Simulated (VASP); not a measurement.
The system is Ir.

```
Ir
1.0
     2.79895    0.00000    0.00000
    -1.39948    2.42396    0.00000
     0.00000    0.00000    9.02718
Ir
4
Direct
  0.00000 0.00000 0.00000
  0.00000 0.00000 0.50000
  0.33333 0.66667 0.75000
  0.66667 0.33333 0.25000
```

The cell was built by a generator and needn't be a form met in nature.

| Property | Result |
| --- | --- |
| Program | VASP 6.6.1 |
| Task | relaxation of cell and atoms |
| Functional | PBE |
| Potentials or basis | VASP PAW PBE potentials, release 64 (Ir) |
| Cutoff | 600 eV |
| k mesh | 9 × 9 × 2 |
| Occupations | gaussian, width 0.1 eV |
| Spin | no spin polarisation |

At the start: pressure -15.4 GPa; volume 15.31 Å³/atom.

**Question.** How do energy, volume and symmetry change on relaxing?

**Answer.** Over 7 steps the energy falls by 38.7 meV/atom and the volume is 14.55 Å³/atom (-5.0 %); space group P6_3/mmc (No. 194, to 0.05 Å).

Step by step:
| step | energy change (eV) | largest force (eV/Å) | pressure (GPa) | volume (Å³) |
| --- | --- | --- | --- | --- |
| 1 | 0.0000 | 0.0000 | -15.39 | 61.25 |
| 2 | 2.0233 | 0.0000 | 90.97 | 49.11 |
| 3 | -0.1536 | 0.0000 | -1.22 | 58.42 |
| 4 | -0.1544 | 0.0000 | -0.27 | 58.26 |
| 5 | -0.1544 | 0.0000 | 0.12 | 58.21 |
| 6 | -0.1546 | 0.0000 | 0.04 | 58.21 |
| 7 | -0.1549 | 0.0000 | 0.05 | 58.21 |

Final structure:
```yaml
crystal:
  lattice:
    - [2.74765, 0.00000, 0.00000]
    - [-1.37382, 2.37953, 0.00000]
    - [0.00000, 0.00000, 8.90267]
  atoms:
    - { symbol: Ir, position: [0.00000, 0.00000, 0.00000] }
    - { symbol: Ir, position: [0.00000, 0.00000, 0.50000] }
    - { symbol: Ir, position: [0.33333, 0.66667, 0.75000] }
    - { symbol: Ir, position: [0.66667, 0.33333, 0.25000] }
```

The PBE cell relaxation behind this (4 atoms in its input) took 99 s of wall time on one MPI rank of Intel Xeon 6975P-C (Granite Rapids). Launch command: `mpirun -np 1 vasp_std > vasp.out`. The host was shared with other jobs, which can slow a run.

Follow-up:

There is a warning in the output of the VASP run above:

```
Your highest band is occupied at some k-points! Unless you are
performing a calculation for an insulator or semiconductor, without
unoccupied bands, you have included TOO FEW BANDS!! Please increase
the parameter NBANDS in file INCAR to ensure that the highest band
is unoccupied at all k-points. It is always recommended to include
a few unoccupied bands to accelerate the convergence of
molecular-dynamics runs (even for insulators or semiconductors),
since the presence of unoccupied bands improves wavefunction
prediction and helps to suppress 'band-crossings'.
```

With 22 bands the highest one wasn't always empty. A run without an empty band can't tell whether further states should be occupied, and if they should, its results are off.

The run was repeated with this line in the INCAR, all else as before:

```
NBANDS = 31
```

The warning no longer appears.

|  | first run | second run |
| --- | --- | --- |
| relaxed volume per atom (Å³) | 14.55 | 14.55 |
| relaxed length of the first cell vector (Å) | 2.748 | 2.748 |
| relaxed length of the third cell vector (Å) | 8.903 | 8.903 |

Here the values hardly move, which could only be known by checking.

Both runs used VASP 6.6.1, the later one in a build with local bug fixes. The second took 115 s on one core of an Intel Xeon 6975P-C, on a shared host.
